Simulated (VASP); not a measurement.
# Dynamics of NbP at finite temperature

Aim: follow NbP in time and read averages from the run. The start is a computed cell from the Materials Project.

Main program and level: VASP 6.6.1; PBE; plane waves and PAW (Nb_pv, P).

Report form: the programs' logs are mostly left out.

## 1. The starting structure

Symmetry: I4_1md, No. 109, tetragonal system. Conventional cell: a = 3.350 Å, b = 3.350 Å, c = 11.480 Å, α = 90.00°, β = 90.00°, γ = 90.00°. Nearest to Nb lie 6 P at 2.55 Å. Nearest to P lie 6 Nb at 2.55 Å. Farther neighbours are not listed.

Structure file:

```cif
data_structure
_symmetry_space_group_name_H-M 'I4_1md'
_symmetry_Int_Tables_number 109
_cell_length_a 3.3498
_cell_length_b 3.3498
_cell_length_c 11.4802
_cell_angle_alpha 90.000
_cell_angle_beta 90.000
_cell_angle_gamma 90.000
_cell_volume 128.82
loop_
_atom_site_label
_atom_site_type_symbol
_atom_site_symmetry_multiplicity
_atom_site_Wyckoff_symbol
_atom_site_fract_x
_atom_site_fract_y
_atom_site_fract_z
_atom_site_occupancy
Nb1 Nb 4 a 0.50000 0.00000 0.99988 1
P1 P 4 a 0.00000 0.50000 0.08275 1
```

## 2. Relax the host

The later steps need the crystal at this functional's own lattice; a raised cutoff keeps the stress reliable while the cell changes.

INCAR reads:

```
SYSTEM = NbP
PREC = Accurate
ENCUT = 350
EDIFF = 1E-06
NELM = 120
ISMEAR = 0
SIGMA = 0.1
LREAL = .FALSE.
ALGO = Normal
GGA = PE
NBANDS = 22
LASPH = .TRUE.
LORBIT = 11
LWAVE = .FALSE.
LCHARG = .FALSE.
KPAR = 4
IBRION = 2
NSW = 40
ISIF = 3
EDIFFG = -0.02
POTIM = 0.4
```

POSCAR reads:

```
NbP
1.0
   -1.6749232544      1.6749232544      5.7401081759
    1.6749232544     -1.6749232544      5.7401081759
    1.6749232544      1.6749232544     -5.7401081759
Nb P
2 2
Direct
    0.2498808000      0.7498808000      0.5000000000
    0.4998808000      0.4998808000      0.0000000000
    0.8327477700      0.3327477700      0.5000000000
    0.0827477700      0.0827477700      0.0000000000
```

KPOINTS reads:

```
Automatic mesh
0
Gamma
8 8 8
0 0 0
```

PAW data sets: Nb_pv and P (PBE family, release 64).

The run is started by

```bash
$ mpirun -np 4 vasp_std
```

Wall time 31 s (4 MPI ranks of Intel Xeon 6975P-C (Granite Rapids), shared host); peak memory 0.99 GiB; 2 min of CPU time.

The run keeps the 8 symmetry operations of its start, so it cannot find a distortion of lower symmetry.

The steps of the relaxation:

```
step  energy less that of the first step (eV)  largest force (eV/Å)  pressure (GPa)  volume (Å³)
   1                                   0.0000                0.0210            0.20        64.41
   2                                  -0.0001                0.0118           -0.28        64.56
   3                                  -0.0002                0.0147           -0.15        64.52
   4                                  -0.0003                0.0044           -0.04        64.47
```

```
conventional cell, symmetrised  before   after  change
                         a (Å)   3.350   3.354  +0.1 %
                         b (Å)   3.350   3.354  +0.1 %
                         c (Å)  11.480  11.465  -0.1 %
              volume (Å³/atom)   16.10   16.12  +0.1 %
```

The relaxed structure:

```cif
data_structure
_symmetry_space_group_name_H-M 'P 1'
_symmetry_Int_Tables_number 1
_cell_length_a 6.2034
_cell_length_b 6.2034
_cell_length_c 6.2034
_cell_angle_alpha 148.635
_cell_angle_beta 148.635
_cell_angle_gamma 44.949
_cell_volume 64.47
loop_
_atom_site_label
_atom_site_type_symbol
_atom_site_fract_x
_atom_site_fract_y
_atom_site_fract_z
_atom_site_occupancy
Nb1 Nb 0.25000 0.75000 0.50000 1
Nb2 Nb 0.50000 0.50000 0.00000 1
P3 P 0.83262 0.33262 0.50000 1
P4 P 0.08262 0.08262 0.00000 1
```

This step gave:

```yaml
electronic_cycles: 30
electrons: 32
free_energy_toten: -34.95 eV
energy_at_zero_smearing: -34.95 eV
fermi_energy: 7.057 eV
labelled_metallic_from_the_levels_on_this_mesh: yes
```

The run ended after 4 ionic steps, 0.000 eV below its first step, once forces and stress met EDIFFG = -0.02.

## 3. Molecular dynamics, ensemble langevin, n steps 90

System of this step: NbP. The structure is tetragonal, space group I4_1md (No. 109). Conventional cell: a = 3.354 Å, b = 3.354 Å, c = 11.465 Å, α = 90.00°, β = 90.00°, γ = 90.00°. Nearest to Nb lie 6 P at 2.55 Å. P has 6 Nb at 2.55 Å nearest. Farther neighbours are not listed.

Few k-points, a looser threshold and, at fixed cell, a modest cutoff make many steps affordable, at some cost in the accuracy of forces and more in that of pressure. The electronic smearing is set to the highest ionic temperature of the stage, and to no less than 300 K.

INCAR reads:

```
SYSTEM = NbP
PREC = Normal
ENCUT = 220
EDIFF = 1E-04
NELM = 120
ISMEAR = -1
SIGMA = 0.1379
LREAL = Auto
ALGO = VeryFast
GGA = PE
NBANDS = 152
LASPH = .TRUE.
LWAVE = .FALSE.
LCHARG = .FALSE.
KPAR = 4
IBRION = 0
NSW = 90
POTIM = 2
TEBEG = 1600
TEEND = 1600
ISYM = 0
ISIF = 2
NELMIN = 4
MAXMIX = 40
NBLOCK = 1
RANDOM_SEED = 158116 0 0
NWRITE = 1
MDALGO = 3
LANGEVIN_GAMMA = 10 10
```

POSCAR reads:

```
NbP
1.0
    5.0305026219     -1.6768342073     -5.7322501942
   -1.6768342073      5.0305026219     -5.7322501942
   -3.3536684146     -3.3536684146     34.3935011652
Nb P
16 16
Direct
    0.6250018477      0.3750018477      0.2500018477
    0.1250018477      0.8750018477      0.2500018477
    0.1250018477      0.3750018477      0.5000018477
    0.6250018477      0.8750018477      0.5000018477
    0.6250018477      0.3750018477      0.7500018477
    0.1250018477      0.8750018477      0.7500018477
    0.1250018477      0.3750018477      0.0000018477
    0.6250018477      0.8750018477      0.0000018477
    0.2500018477      0.2500018477      0.2500018477
    0.7500018477      0.7500018477      0.2500018477
    0.7500018477      0.2500018477      0.5000018477
    0.2500018477      0.7500018477      0.5000018477
    0.2500018477      0.2500018477      0.7500018477
    0.7500018477      0.7500018477      0.7500018477
    0.7500018477      0.2500018477      0.0000018477
    0.2500018477      0.7500018477      0.0000018477
    0.4163124373      0.6663124373      0.2913124373
    0.9163124373      0.1663124373      0.2913124373
    0.9163124373      0.6663124373      0.5413124373
    0.4163124373      0.1663124373      0.5413124373
    0.4163124373      0.6663124373      0.7913124373
    0.9163124373      0.1663124373      0.7913124373
    0.9163124373      0.6663124373      0.0413124373
    0.4163124373      0.1663124373      0.0413124373
    0.0413124373      0.0413124373      0.0413124373
    0.5413124373      0.5413124373      0.0413124373
    0.5413124373      0.0413124373      0.2913124373
    0.0413124373      0.5413124373      0.2913124373
    0.0413124373      0.0413124373      0.5413124373
    0.5413124373      0.5413124373      0.5413124373
    0.5413124373      0.0413124373      0.7913124373
    0.0413124373      0.5413124373      0.7913124373
```

KPOINTS reads:

```
Automatic mesh
0
Gamma
2 2 2
0 0 0
```

The run is started by

```bash
$ mpirun -np 4 vasp_std
```

Run time: 52 min. Hardware: 4 MPI ranks; peak memory 2.5 GiB.

Rows from the run:

```
time (fs)  T (K)  potential (meV/atom)
      2.0   1591                   0.0
     14.0   1071                  68.3
     26.0    794                 135.9
     38.0    834                 142.8
     50.0    907                 152.6
     62.0    886                 164.6
     74.0   1108                 150.8
     86.0   1324                 125.5
     96.0   1258                 134.7
    108.0   1469                 142.2
    120.0   1437                 143.1
    132.0   1194                 155.5
    144.0   1239                 172.5
    156.0   1467                 192.5
    168.0   1404                 190.9
    180.0   1496                 189.0
```

Mean square displacement at the end: Nb 0.037 Å², P 0.030 Å².

Positions (Å) and forces (eV/Å) at 180.0 fs:

```xyz
32
Lattice="5.031 -1.677 -5.732 -1.677 5.031 -5.732 -3.354 -3.354 34.394" Properties=species:S:1:pos:R:3:forces:R:3 pbc="T T T"
Nb    1.791    0.047    2.940   -1.496    1.006   -2.181
Nb   -1.748    3.475    2.578    2.412   -0.283    3.948
Nb   -1.616    0.201   14.324   -1.054   -0.237   -0.215
Nb   -0.012    1.666    8.671    0.792    1.561   -0.944
Nb    0.028   -1.683   20.058   -0.183    1.548    0.240
Nb   -3.302    1.673   20.000   -0.245    0.831    0.116
Nb   -0.048    1.804   -2.941    0.678    0.262   -0.257
Nb    1.767    3.599   -8.515    0.038    0.020   -2.672
Nb    0.169    0.171    5.656   -2.062    0.051   -0.382
Nb    1.552    1.923   -0.081    1.926   -3.112    0.406
Nb    1.649   -1.611   11.689    1.483    0.610   -2.235
Nb   -1.575    1.900   11.423   -0.879   -2.113    0.623
Nb   -1.825   -1.565   22.881    1.825    0.012    1.086
Nb   -0.037    0.216   17.022    1.295   -0.877    2.221
Nb    0.090   -3.336   28.439   -0.809    1.526    2.777
Nb   -3.226    0.020   28.304   -0.480    1.564    5.552
P     0.161    1.966    3.806   -1.053   -1.046    0.006
P     3.387   -1.600    3.761   -0.190   -0.443    0.024
P     1.777    0.101    9.768   -0.925   -1.309   -2.006
P    -0.121   -1.514   15.364    1.214   -0.377   -1.847
P    -1.581    0.078   21.011   -0.827   -0.861   -1.678
P     1.759   -3.167   20.855    0.719   -2.579   -1.038
P     3.259    1.870   -7.742    1.123   -1.292    0.400
P     1.573    0.084   -1.976    0.731    1.839   -0.642
P    -1.648    4.901   -4.953    0.616    1.471    0.910
P     1.759    1.776   -4.836   -1.660   -0.114   -2.535
P     1.693   -1.504    6.453   -0.116   -0.110    1.547
P    -1.563    1.756    6.602   -2.029   -0.682    0.848
P    -1.562   -1.716   18.301   -1.436    1.459   -1.345
P    -0.078    0.106   12.460    0.660   -0.311   -0.751
P     0.050   -3.238   23.731   -0.353    0.457    0.741
P    -3.309    0.079   23.952    0.277    1.515   -0.744
```

This step gave:

```
electronic cycles                          : 516
electrons                                  : 256
mean temperature over the second half      : 1373 K
mean potential energy over the second half : -8.546 eV/atom
```

From every step, with the plain mean of all displacements taken off; figures from the saved frames alone differ a little. Table of mean square displacement by time:

```
time (fs)  Nb (Å²)  P (Å²)
      2.0   2.0e-4  5.0e-4
      8.0   0.0027  0.0079
     14.0   0.0074  0.0192
     20.0   0.0133  0.0279
     26.0   0.0194  0.0311
     32.0   0.0252  0.0313
     38.0   0.0288  0.0322
     44.0   0.0314  0.0333
     50.0   0.0333  0.0352
     56.0   0.0348  0.0358
     62.0   0.0355  0.0341
     68.0   0.0348  0.0309
     74.0   0.0321  0.0259
     80.0    0.028  0.0229
     86.0   0.0235  0.0242
     94.0   0.0194  0.0292
    100.0   0.0183  0.0326
    106.0   0.0175  0.0332
    112.0   0.0176   0.034
    118.0   0.0187  0.0333
    124.0    0.021  0.0321
    130.0   0.0239  0.0308
    136.0    0.026  0.0315
    142.0   0.0272  0.0345
    148.0   0.0283  0.0385
    154.0   0.0298   0.041
    160.0    0.032  0.0414
    166.0   0.0344  0.0389
    172.0   0.0366  0.0344
    178.0   0.0373  0.0301
```

No pair distribution is given: the count made for it misses images in a cell this skewed or flat.

## A check: the k mesh of a metal's dynamics

The dynamics of NbP at PBE with ALGO = Veryfast has a 2×2×2 mesh on 32 atoms. A supercell needs fewer k points than a small cell, but a metal's forces depend on its Fermi surface, which so few points may not resolve. VASP doesn't warn of that. Single points on the positions of the run's POSCAR and of its CONTCAR, with a tighter EDIFF, measure it:

| k mesh | r.m.s. force error at CONTCAR (meV/Å) | energy at CONTCAR less that at POSCAR (meV/atom) | wall time |
| --- | --- | --- | --- |
| 2×2×2 | 19.1 | 189.0 | 5.5 min on 4 ranks, 2 runs |
| 3×3×3 | 4.3 | 189.3 | 11 min on 4 ranks, 2 runs |
| 4×4×4 | 0.7 | 189.7 | 16 min on 8 ranks, 2 runs |
| 5×5×5 | 0.2 | 189.7 | 28 min on 8 ranks, 2 runs |
| 6×6×6 | reference | 189.7 | 30 min on 16 ranks, 2 runs |

On the first mesh the force components are off by 19 meV/Å (1.3 % of the r.m.s. force), and the energy difference by 0.7 meV/atom. On 4×4×4 those errors are 0.73 meV/Å (0.05 % of the r.m.s. force) and 0.0 meV/atom.

Below, "first run" is the dynamics of NbP at PBE with ALGO = Veryfast. The rerun repeats the dynamics from the same start on the 4×4×4 mesh. Changes from the first run's INCAR to the rerun's:

```diff
-KPAR = 4
+KPAR = 32
```

The rerun's KPOINTS:

```
Automatic mesh
0
Gamma
4 4 4
0 0 0
```

KPAR sets how the ranks divide the work, and VASP may round the number of bands up to suit it. The runs side by side (means are over each run's second half):

| run | k mesh | mean temperature (K) | mean potential energy above the first step (meV/atom) | r.m.s. displacement at the end, less the common drift (Å) | wall time |
| --- | --- | --- | --- | --- | --- |
| first run | 2×2×2 | 1373 | 164.2 | 0.18 | 52 min on 4 ranks |
| the same again | 2×2×2 | 1373 | 164.2 | 0.18 | 38 min on 16 ranks |
| rerun | 4×4×4 | 1375 | 164.6 | 0.18 | 84 min on 32 ranks |

The first run was on 4 MPI ranks of Intel Xeon 6975P-C (Granite Rapids), shared host. The later ones used another build of VASP 6.6.1, on AMD EPYC (Zen 3, Zen 4 and Zen 5) in virtual machines on shared hosts, so their times compare only roughly.

The mean temperature goes from 1373 to 1375 K, the mean potential energy above the first step goes from 164.2 to 164.6 meV/atom and the r.m.s. displacement at the end, less the common drift stays at 0.18 Å. Values from runs this short scatter by chance, so the single points are the cleaner test. By them the first mesh's error is small beside the scatter of so short a run. Later steps weren't repeated from the new trajectory.

(Continued in part 2 of 2.)

[Lines on the potential files, build, host, timing and source positions are cut from VASP's logs without a mark.]

[Logs are printed without paths, hosts, clocks, repeated set-up lines and the standing remarks that a program may print on its own settings, such as how far it seeks lower states.]

[Hosts, paths, dates, database ids (printed as entryN), source tags and the programs' standing remarks are cut or masked in the printed files.]

[Runs that stopped without an error message from VASP are left out.]
